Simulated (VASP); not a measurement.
# Quasiparticle energies of HfS2 in VASP, part 3 of 4

Aim: the quasiparticle gap of HfS2, and what it costs to get it. The cell is of the CdI2 type, one of the forms listed for this formula. The start joins lattice constants measured in a paper with the fractional positions of a database entry.

VASP 6.6.1, plane waves and PAW; the level of theory is named at each step.

So far, gap on the k-mesh (eV): step 3 (empty bands, functional PBE) 0.997.

### Step 4. evGW0 (continued)

Level of this step: evGW0 on PBE; plane waves and PAW (Hf_sv_GW, S_GW) (VASP).

OUTCAR, selected parts (step 4):

```text
The static configuration has the point symmetry D_3d.

 Found     24 irreducible k-points:

   k-points           NKPTS =     24   k-points in BZ     NKDIM =    144   number of bands    NBANDS=    432

   NELECT =      24.0000    total number of electrons

 E-fermi :   5.1878

 QP shifts <psi_nk| G(iteration)W_0 |psi_nk>: iteration 1
 for sc-GW calculations column KS-energies equals QP-energies in previous step
 and V_xc(KS)=  KS-energies - (<T + V_ion + V_H > + <T+V_H+V_ion>^1  + <V_x>^1)
 k-point   1 :       0.0000    0.0000    0.0000
  band No.  KS-energies  QP-energies   sigma(KS)   V_xc(KS)     V^pw_x(r,r')   Z            occupation Imag(sigma)
    ...
      9       1.8340       0.9842     -14.4251     -13.2920     -16.5416       0.7501       2.0000       0.4061
     10       4.5413       3.7175     -14.7727     -13.6922     -15.9579       0.7624       2.0000       0.2352
     11       4.5413       3.7175     -14.7727     -13.6922     -15.9579       0.7624       2.0000       0.2352
     12       4.6891       3.8656     -14.5678     -13.4819     -15.7914       0.7583       2.0000       0.2470
     13       6.5819       7.1074     -12.2417     -12.9219      -7.7569       0.7725       0.0000      -0.3299
     14       6.5819       7.1074     -12.2417     -12.9219      -7.7569       0.7725       0.0000      -0.3299
     15       7.2078       7.6825     -11.9174     -12.5359      -7.2817       0.7674       0.0000      -0.3759
     16       9.9741      10.5790     -12.9049     -13.6892      -8.4611       0.7713       0.0000      -0.3643
    ...

 k-point   2 :       0.1667    0.0000    0.0000
  band No.  KS-energies  QP-energies   sigma(KS)   V_xc(KS)     V^pw_x(r,r')   Z            occupation Imag(sigma)
    ...
      9       1.9883       1.1310     -14.4938     -13.3515     -16.5905       0.7505       2.0000       0.3967
     10       2.9620       2.0821     -13.9760     -12.8163     -15.5506       0.7587       2.0000       0.3137
     11       3.9299       3.1281     -14.3988     -13.3470     -15.6221       0.7622       2.0000       0.2498
     12       4.5696       3.7564     -14.5474     -13.4730     -15.8431       0.7569       2.0000       0.2539
     13       6.4704       6.9095     -11.9782     -12.5459      -7.6895       0.7735       0.0000      -0.3120
     14       7.3225       7.8333     -12.5666     -13.2318      -7.9120       0.7678       0.0000      -0.3710
     15       7.6571       8.1518     -12.1772     -12.8212      -7.4798       0.7682       0.0000      -0.3927
     16       9.6498      10.1645     -12.0552     -12.7139      -7.6223       0.7814       0.0000      -0.3441
    ...

 k-point   3 :       0.3333    0.0000    0.0000
  band No.  KS-energies  QP-energies   sigma(KS)   V_xc(KS)     V^pw_x(r,r')   Z            occupation Imag(sigma)
    ...
      9       1.5816       0.5951     -13.8864     -12.5747     -16.2884       0.7520       2.0000       0.4566
     10       2.1727       1.3160     -14.5473     -13.4055     -16.6291       0.7502       2.0000       0.3892
     11       3.3611       2.4794     -14.2884     -13.1261     -15.8744       0.7586       2.0000       0.2945
     12       3.5555       2.7103     -13.9588     -12.8385     -15.5436       0.7545       2.0000       0.3063
     13       6.0106       6.3617     -11.7503     -12.2030      -7.7759       0.7755       0.0000      -0.2756
     14       8.1884       8.7933     -12.7639     -13.5564      -7.5935       0.7632       0.0000      -0.4498
     15       8.4603       9.0206     -12.5761     -13.3091      -7.4369       0.7644       0.0000      -0.4644
     16      10.5754      11.1364     -12.4680     -13.1871      -7.7090       0.7801       0.0000      -0.4080
    ...

 QP shifts <psi_nk| G(iteration)W_0 |psi_nk>: iteration 2
 k-point   1 :       0.0000    0.0000    0.0000
  band No. old QP-enery  QP-energies   sigma(KS)   T+V_ion+V_H  V^pw_x(r,r')   Z            occupation Imag(sigma)
    ...
      9       0.9842       0.8107     -14.3722      15.1260     -16.5416       0.7534       2.0000       0.4078
     10       3.7175       3.5758     -14.7008      18.2335     -15.9579       0.7668       2.0000       0.2428
     11       3.7175       3.5758     -14.7008      18.2335     -15.9579       0.7668       2.0000       0.2428
     12       3.8656       3.7197     -14.4964      18.1710     -15.7914       0.7640       2.0000       0.2545
     13       7.1074       7.1701     -12.3156      19.5038      -7.7569       0.7755       0.0000      -0.3405
     14       7.1074       7.1701     -12.3156      19.5038      -7.7569       0.7755       0.0000      -0.3405
     15       7.6825       7.7438     -11.9816      19.7437      -7.2817       0.7698       0.0000      -0.3832
     16      10.5790      10.6475     -12.9956      23.6633      -8.4611       0.7726       0.0000      -0.3778
    ...

 QP shifts <psi_nk| G(iteration)W_0 |psi_nk>: iteration 3
 k-point   1 :       0.0000    0.0000    0.0000
  band No. old QP-enery  QP-energies   sigma(KS)   T+V_ion+V_H  V^pw_x(r,r')   Z            occupation Imag(sigma)
    ...
      9       0.8107       0.7752     -14.3625      15.1260     -16.5416       0.7539       2.0000       0.4091
     10       3.5758       3.5482     -14.6937      18.2335     -15.9579       0.7676       2.0000       0.2433
     11       3.5758       3.5482     -14.6937      18.2335     -15.9579       0.7676       2.0000       0.2433
     12       3.7197       3.6914     -14.4884      18.1710     -15.7914       0.7646       2.0000       0.2551
     13       7.1701       7.1755     -12.3267      19.5038      -7.7569       0.7757       0.0000      -0.3415
     14       7.1701       7.1755     -12.3267      19.5038      -7.7569       0.7757       0.0000      -0.3415
     15       7.7438       7.7496     -11.9924      19.7437      -7.2817       0.7703       0.0000      -0.3843
     16      10.6475      10.6532     -13.0083      23.6633      -8.4611       0.7712       0.0000      -0.3785
    ...

 QP shifts <psi_nk| G(iteration)W_0 |psi_nk>: iteration 4
 k-point   1 :       0.0000    0.0000    0.0000
  band No. old QP-enery  QP-energies   sigma(KS)   T+V_ion+V_H  V^pw_x(r,r')   Z            occupation Imag(sigma)
    ...
      9       0.7752       0.7676     -14.3608      15.1260     -16.5416       0.7539       2.0000       0.4094
     10       3.5482       3.5424     -14.6929      18.2335     -15.9579       0.7678       2.0000       0.2433
     11       3.5482       3.5424     -14.6929      18.2335     -15.9579       0.7678       2.0000       0.2433
     12       3.6914       3.6854     -14.4874      18.1710     -15.7914       0.7647       2.0000       0.2551
     13       7.1755       7.1752     -12.3287      19.5038      -7.7569       0.7757       0.0000      -0.3417
     14       7.1755       7.1752     -12.3287      19.5038      -7.7569       0.7757       0.0000      -0.3417
     15       7.7496       7.7494     -11.9944      19.7437      -7.2817       0.7702       0.0000      -0.3846
     16      10.6532      10.6529     -13.0104      23.6633      -8.4611       0.7713       0.0000      -0.3783
    ...

[... 7 parts as in an earlier step ...]

[... 26 further parts left out ...]
```

This step gave:

```
quasiparticle gap on the mesh                 : 2.391 eV
smallest direct quasiparticle gap on the mesh : 3.322 eV
gap of the starting orbitals on the mesh      : 0.9974 eV
```

QP gap by iteration, by row:

```tsv
iteration	gap (eV)	direct gap (eV)
1	2.18	3.093
2	2.357	3.284
3	2.386	3.317
4	2.391	3.322
```

GW takes the gap from 0.997 to 2.391 eV. The last pass still moved it by +5 meV. Spin-orbit coupling is left out. The value holds for 432 bands, ENCUTGW = 200 eV and this mesh, and isn't shown to be converged in them. VASP warns that the automatic setting of its frequency mesh failed and advises more k points, so the value is in doubt.

### Step 5. Orbitals for another starting point

This step: PBE; plane waves and PAW (Hf_sv_GW, S_GW) (VASP 6.6.1).

A hybrid converges faster from good orbitals, so a cheap PBE run writes WAVECAR first.

The input, INCAR:

```
SYSTEM = HfS2
PREC = Accurate
ENCUT = 330
EDIFF = 1E-05
NELM = 100
ISMEAR = 0
SIGMA = 0.01
LREAL = .FALSE.
ALGO = Normal
GGA = PE
NBANDS = 18
LASPH = .TRUE.
LORBIT = 11
LWAVE = .TRUE.
LCHARG = .FALSE.
KPAR = 8
```

The input, POSCAR:

```
HfS2
1.0
    3.6350000000      0.0000000000      0.0000000000
   -1.8175000000      3.1480020000      0.0000000000
    0.0000000000      0.0000000000      5.8500000000
Hf S
1 2
Direct
    0.0000000000      0.0000000000      0.0000000000
    0.6666666700      0.3333333300      0.7531927089
    0.3333333300      0.6666666700      0.2468072911
```

The input, KPOINTS:

```
Automatic mesh
0
Gamma
6 6 4
0 0 0
```

Potentials, in the order of the species: Hf_sv_GW and S_GW (PBE family, release 64).

The run is started by

```bash
mpirun -np 8 vasp_std
```

The log of the run:

```text
[banner, memory and clock lines left out]
running    8 mpi-ranks, on    1 nodes
 distrk:  each k-point on    1 cores,    8 groups
 distr:  one band on    1 cores,    1 groups

 POSCAR found type information on POSCAR HfS
 POSCAR found :  2 types and       3 ions
 [... a notice as in an earlier step ...]

 LDA part: xc-table for (Slater+PW92), standard interpolation
 POSCAR, INCAR and KPOINTS ok, starting setup
 FFT: planning ... GRIDC
 FFT: planning ... GRID_SOFT
 FFT: planning ... GRID
 WAVECAR not read
 entering main loop
       N       E                     dE             d eps       ncg     rms          rms(c)
[... 12 cycles as in an earlier step ...]
DAV:  13    -0.256555569292E+02   -0.38643E-05   -0.30287E-05  1082   0.312E-02
   1 F= -.25655557E+02 E0= -.25655557E+02  d E =-.719784-173
 writing wavefunctions
```

The job ended after 4.4 s (8 MPI ranks of AMD EPYC 9R45, shared host; peak memory 1.2 GiB).

From OUTCAR (step 5):

```text
   NELECT =      24.0000    total number of electrons

 E-fermi :   4.8861

 k-point     1 :       0.0000    0.0000    0.0000
  band No.  band energies     occupation
    ...
      8       1.8339      2.00000
      9       1.8339      2.00000
     10       4.5412      2.00000
     11       4.5412      2.00000
     12       4.6890      2.00000
     13       6.5818      0.00000
     14       6.5818      0.00000
     15       7.2076      0.00000
     16       9.9739      0.00000
     17       9.9740      0.00000
    ...

  Total        0.3066156      0.3066155      0.6180249      0.0000000      0.0000000      0.0000000
  in kB        7.3385383      7.3385367     14.7918090      0.0000000      0.0000000      0.0000000
  external PRESSURE =       9.8229613 kB  Pullay stress =       0.0000000 kB

 POSITION                                       TOTAL-FORCE (eV/Angst)
 -----------------------------------------------------------------------------------
      0.00000      0.00000      0.00000         0.000000      0.000000      0.000000
      1.81750      1.04933      4.40618         0.000000      0.000000     -0.010949
     -0.00000      2.09867      1.44382        -0.000000      0.000000      0.010949
 -----------------------------------------------------------------------------------
    total drift:                                0.000000      0.000000     -0.000000

  FREE ENERGIE OF THE ION-ELECTRON SYSTEM (eV)
  ---------------------------------------------------
  free  energy   TOTEN  =       -25.6555569292 eV

  energy  without entropy=      -25.6555569292  energy(sigma->0) =      -25.65555693

[... 8 parts as in an earlier step ...]

[... 9 further parts left out ...]
```

This step gave:

```
Fermi energy                   : 4.886 eV
pressure                       : 0.9823 GPa
gap on the k-mesh              : 0.9973 eV
least direct gap on the k-mesh : 1.881 eV
```

The run ends at a pressure of 0.98 GPa, with forces up to 0.011 eV/Å.

### Step 6. Another starting point

This step: HSE06; plane waves and PAW (Hf_sv_GW, S_GW) (VASP 6.6.1).

To see how much the result owes to its start, the ground state is made again with HSE06. EDIFF is tight for accurate orbitals, and a narrow smearing avoids fractional occupations.

The input, INCAR:

```
SYSTEM = HfS2
PREC = Accurate
ENCUT = 330
EDIFF = 1E-08
NELM = 100
ISMEAR = 0
SIGMA = 0.01
LREAL = .FALSE.
ALGO = Normal
LHFCALC = .TRUE.
AEXX = 0.25
GGA = PE
HFSCREEN = 0.2
LASPH = .TRUE.
NBANDS = 18
PRECFOCK = Fast
LORBIT = 11
LWAVE = .TRUE.
LCHARG = .FALSE.
KPAR = 8
```

POSCAR is that of step 5.

KPOINTS is that of step 5.

The run starts from files that an earlier step left in the folder.

The run is started by

```bash
mpirun -np 8 vasp_std
```

The log of the run:

```text
[banner, memory and clock lines left out]
running    8 mpi-ranks, on    1 nodes
 distrk:  each k-point on    1 cores,    8 groups
 distr:  one band on    1 cores,    1 groups

 POSCAR found type information on POSCAR HfS
 POSCAR found :  2 types and       3 ions
 [... a notice as in an earlier step ...]

 LDA part: xc-table for (Slater+PW92), standard interpolation
 found WAVECAR, reading the header
 POSCAR, INCAR and KPOINTS ok, starting setup
 FFT: planning ... GRIDC
 FFT: planning ... GRID_SOFT
 FFT: planning ... GRID
 reading WAVECAR
 the WAVECAR file was read successfully
 initial charge from wavefunction
 entering main loop
       N       E                     dE             d eps       ncg     rms          rms(c)
DAV:   1    -0.298288961283E+02   -0.29829E+02   -0.16579E+00   866   0.785E+00    0.879E+01
DAV:   2    -0.298287584470E+02    0.13768E-03   -0.44606E-02  1018   0.146E+00    0.607E+01
DAV:   3    -0.298267161721E+02    0.20423E-02   -0.15746E-02  1064   0.726E-01    0.404E+01
[... 7 lines left out ...]
DAV:  11    -0.298263977361E+02   -0.12115E-05   -0.21499E-07  1058   0.274E-03    0.112E+00
DAV:  12    -0.298263984077E+02   -0.67164E-06   -0.50475E-08  1062   0.136E-03    0.704E-01
DAV:  13    -0.298263988326E+02   -0.42484E-06   -0.18600E-08   958   0.807E-04    0.442E-01
DAV:  14    -0.298263990934E+02   -0.26085E-06   -0.89741E-09   834   0.554E-04    0.279E-01
DAV:  15    -0.298263992490E+02   -0.15557E-06   -0.23331E-09   588   0.330E-04    0.173E-01
DAV:  16    -0.298263993492E+02   -0.10022E-06   -0.46114E-09   652   0.379E-04    0.115E-01
DAV:  17    -0.298263994113E+02   -0.62047E-07   -0.11593E-09   534   0.212E-04    0.731E-02
DAV:  18    -0.298263994500E+02   -0.38750E-07   -0.11018E-09   526   0.243E-04    0.472E-02
DAV:  19    -0.298263994743E+02   -0.24284E-07   -0.61567E-10   522   0.197E-04    0.297E-02
DAV:  20    -0.298263994892E+02   -0.14951E-07   -0.12309E-10   526   0.794E-05    0.186E-02
DAV:  21    -0.298263994998E+02   -0.10597E-07   -0.57568E-11   516   0.522E-05    0.119E-02
DAV:  22    -0.298263995059E+02   -0.60227E-08   -0.32056E-11   512   0.408E-05
   1 F= -.29826400E+02 E0= -.29826400E+02  d E =-.273906-129
 writing wavefunctions
```

The job ended after 6.3 min (8 MPI ranks; peak memory 2 GiB; 50 min of CPU time).

Parts of OUTCAR (step 6):

```text
   k-points           NKPTS =     24   k-points in BZ     NKDIM =    144   number of bands    NBANDS=     18

   NELECT =      24.0000    total number of electrons

  exchange ACFDT corr.  =         0.00000000  see jH, gK, PRB 81, 115126

 E-fermi :   4.3069

 k-point     1 :       0.0000    0.0000    0.0000
  band No.  band energies     occupation
    ...
      8       0.9790      2.00000
      9       0.9790      2.00000
     10       3.9756      2.00000
     11       3.9756      2.00000
     12       4.1372      2.00000
     13       6.9674      0.00000
     14       6.9674      0.00000
     15       7.6535      0.00000
     16      10.4721      0.00000
     17      10.4721      0.00000
    ...

 POSITION                                       TOTAL-FORCE (eV/Angst)
 -----------------------------------------------------------------------------------
      0.00000      0.00000      0.00000         0.000000      0.000000      0.000000
      1.81750      1.04933      4.40618         0.000000      0.000000      0.256226
     -0.00000      2.09867      1.44382        -0.000000      0.000000     -0.256226
 -----------------------------------------------------------------------------------
    total drift:                                0.000000      0.000000     -0.000025

  FREE ENERGIE OF THE ION-ELECTRON SYSTEM (eV)
  ---------------------------------------------------
  free  energy   TOTEN  =       -29.8263995059 eV

  energy  without entropy=      -29.8263995059  energy(sigma->0) =      -29.82639951

[... 7 parts as in an earlier step ...]

[... 9 further parts left out ...]
```

The PAW data sets were made with PBE, which is usual practice but a small mismatch for other functionals.

This step gave:

| Quantity | Value |
| --- | --- |
| free energy (TOTEN) | -29.83 eV |
| Fermi energy | 4.307 eV |
| gap on the k-mesh | 1.819 eV |
| least direct gap on the k-mesh | 2.799 eV |

### Step 7. Empty bands, functional HSE06

ALGO = Exact makes the empty bands from the converged ground state in one step. LOPTICS writes the k-derivatives of the orbitals (WAVEDER), which give the long-wavelength limit of the screening.

The input, INCAR:

```
SYSTEM = HfS2
PREC = Accurate
ENCUT = 330
ISMEAR = 0
SIGMA = 0.01
LREAL = .FALSE.
LHFCALC = .TRUE.
AEXX = 0.25
GGA = PE
HFSCREEN = 0.2
LASPH = .TRUE.
NBANDS = 432
PRECFOCK = Fast
ALGO = Exact
NELM = 1
LWAVE = .TRUE.
LCHARG = .FALSE.
LOPTICS = .TRUE.
NEDOS = 1000
CSHIFT = 0.1
```

POSCAR is that of step 6.

KPOINTS is that of step 6.

The run starts from files that an earlier step left in the folder.

The run is started by

```bash
mpirun -np 8 vasp_std
```

The log of the run:

```text
[... set-up lines as in an earlier step ...]
 entering main loop
       N       E                     dE             d eps       ncg     rms          rms(c)
DIA:   1    -0.298263995158E+02   -0.29826E+02    0.00000E+00     0   0.000E+00
   1 F= -.29826400E+02 E0= -.29826400E+02  d E =-.120128E-23
 writing wavefunctions
 optical routines
 imaginary and real dielectric function
 recalculating local potential from charge density
 direction            1
 direction            2
 direction            3
```

Wall time 23 min (8 MPI ranks); peak memory 2.7 GiB; 3.1 h of CPU time.

From OUTCAR (step 7):

```text
 POSITION                                       TOTAL-FORCE (eV/Angst)
 -----------------------------------------------------------------------------------
      0.00000      0.00000      0.00000         0.000000      0.000000      0.000000
      1.81750      1.04933      4.40618         0.000000      0.000000      0.256225
     -0.00000      2.09867      1.44382        -0.000000     -0.000000     -0.256225
 -----------------------------------------------------------------------------------
    total drift:                               -0.000561     -0.000024     -0.003340

  FREE ENERGIE OF THE ION-ELECTRON SYSTEM (eV)
  ---------------------------------------------------
  free  energy   TOTEN  =       -29.8263995158 eV

  energy  without entropy=      -29.8263995158  energy(sigma->0) =      -29.82639952

[... 2 parts as in an earlier step ...]

[... 1 further part left out ...]
[key lines of the parts left out:]
E-fermi :   4.2042
```

### Going back to the frequency grid

One thing was left open. The log of the run of evGW0 on PBE for HfS2 with 432 bands and a gap of 2.391 eV says:

```text
 -----------------------------------------------------------------------------
|                                                                             |
|           W    W    AA    RRRRR   N    N  II  N    N   GGGG   !!!           |
|           W    W   A  A   R    R  NN   N  II  NN   N  G    G  !!!           |
|           W    W  A    A  R    R  N N  N  II  N N  N  G       !!!           |
|           W WW W  AAAAAA  RRRRR   N  N N  II  N  N N  G  GGG   !            |
|           WW  WW  A    A  R   R   N   NN  II  N   NN  G    G                |
|           W    W  A    A  R    R  N    N  II  N    N   GGGG   !!!           |
|                                                                             |
|     Automatic setting of frequency mesh for GW failed. Frequency mesh       |
|     properly not suitable for determining QP energies. Consider             |
|     increasing number of kpoints.                                           |
|                                                                             |
 -----------------------------------------------------------------------------
```

With NOMEGA = 48 and the range left to VASP, the grid reaches 355 eV, and near 10 eV its points lie 0.79 eV apart. Its first step, 0.93 eV, is too large beside a starting gap of 1.00 eV. The warning suggests more k points, but the grid itself can be refined on the same mesh. Unless CSHIFT is set, fewer frequencies also mean a wider broadening of the response, and a wide broadening shifts the quasiparticle levels.

The cure is more frequencies, with the end of the grid's dense part (OMEGAMAX) set by hand. CSHIFT is fixed as well, or the broadening would change with every grid. After a fresh ground state and empty bands, the GW step runs with these changes:

```diff
-NOMEGA = 48
+NOMEGA = 384
+MAXMEM = 1400
+OMEGAMAX = 30
+CSHIFT = 0.2
```

MAXMEM only caps each rank's memory. The series that tests it:

| run | NOMEGA | OMEGAMAX (eV) | CSHIFT (eV) | spacing near 10 eV (eV) | grid warning | gap (eV) | wall time |
| --- | --- | --- | --- | --- | --- | --- | --- |
| first run | 48 | default | default | 0.79 | yes | 2.391 | 69 min |
| the same again | 48 | default | default | 0.79 | yes | 2.390 | 50 min |
| test | 192 | 30 | 0.4 | 0.31 | no | 2.175 | 64 min |
| test | 192 | 30 | 0.2 | 0.31 | no | 2.149 | 63 min |
| rerun | 384 | 30 | 0.2 | 0.15 | no | 2.146 | 88 min |

Doubling the grid from 192 to 384 points moves the gap by 3 meV, and the warning is gone. Halving the broadening from 0.4 to 0.2 eV moves it by 26 meV. That leaves about 0.03 eV of doubt from the frequency integration. The first run was on 8 MPI ranks of AMD EPYC 9R45 (Zen 5), shared host. The new runs used another build of VASP 6.6.1, on 27 MPI ranks of AMD EPYC (Zen 3) in a virtual machine, shared host.

The quasiparticle gap on this mesh is 2.15 eV, not 2.39 eV: the first grid put it 0.24 eV (11 %) too high. The GW correction to the starting gap is +1.15 eV in place of +1.39 eV. The smallest direct gap goes from 3.32 to 3.06 eV. Any other number above that rests on the quasiparticle levels is still that of the coarse grid. The reruns keep the bands, response cutoff and k mesh of the first, so they say nothing about convergence in those.

[end of part 3 of 4]

[Lines on the potential files, build, host, timing and source positions are cut from VASP's logs without a mark.]

[Logs are printed without paths, hosts, clocks, repeated set-up lines and the standing remarks that a program may print on its own settings, such as how far it seeks lower states.]

[Hosts, paths, dates, database ids (printed as entryN), source tags and the programs' standing remarks are cut or masked in the printed files.]

[Pressures printed for these runs are not shown converged in the cutoff: they can be off by several GPa and have the wrong sign.]

[In band tables of VASP the shares of atoms and orbitals are scaled to a sum of 1 inside the atoms' spheres.]
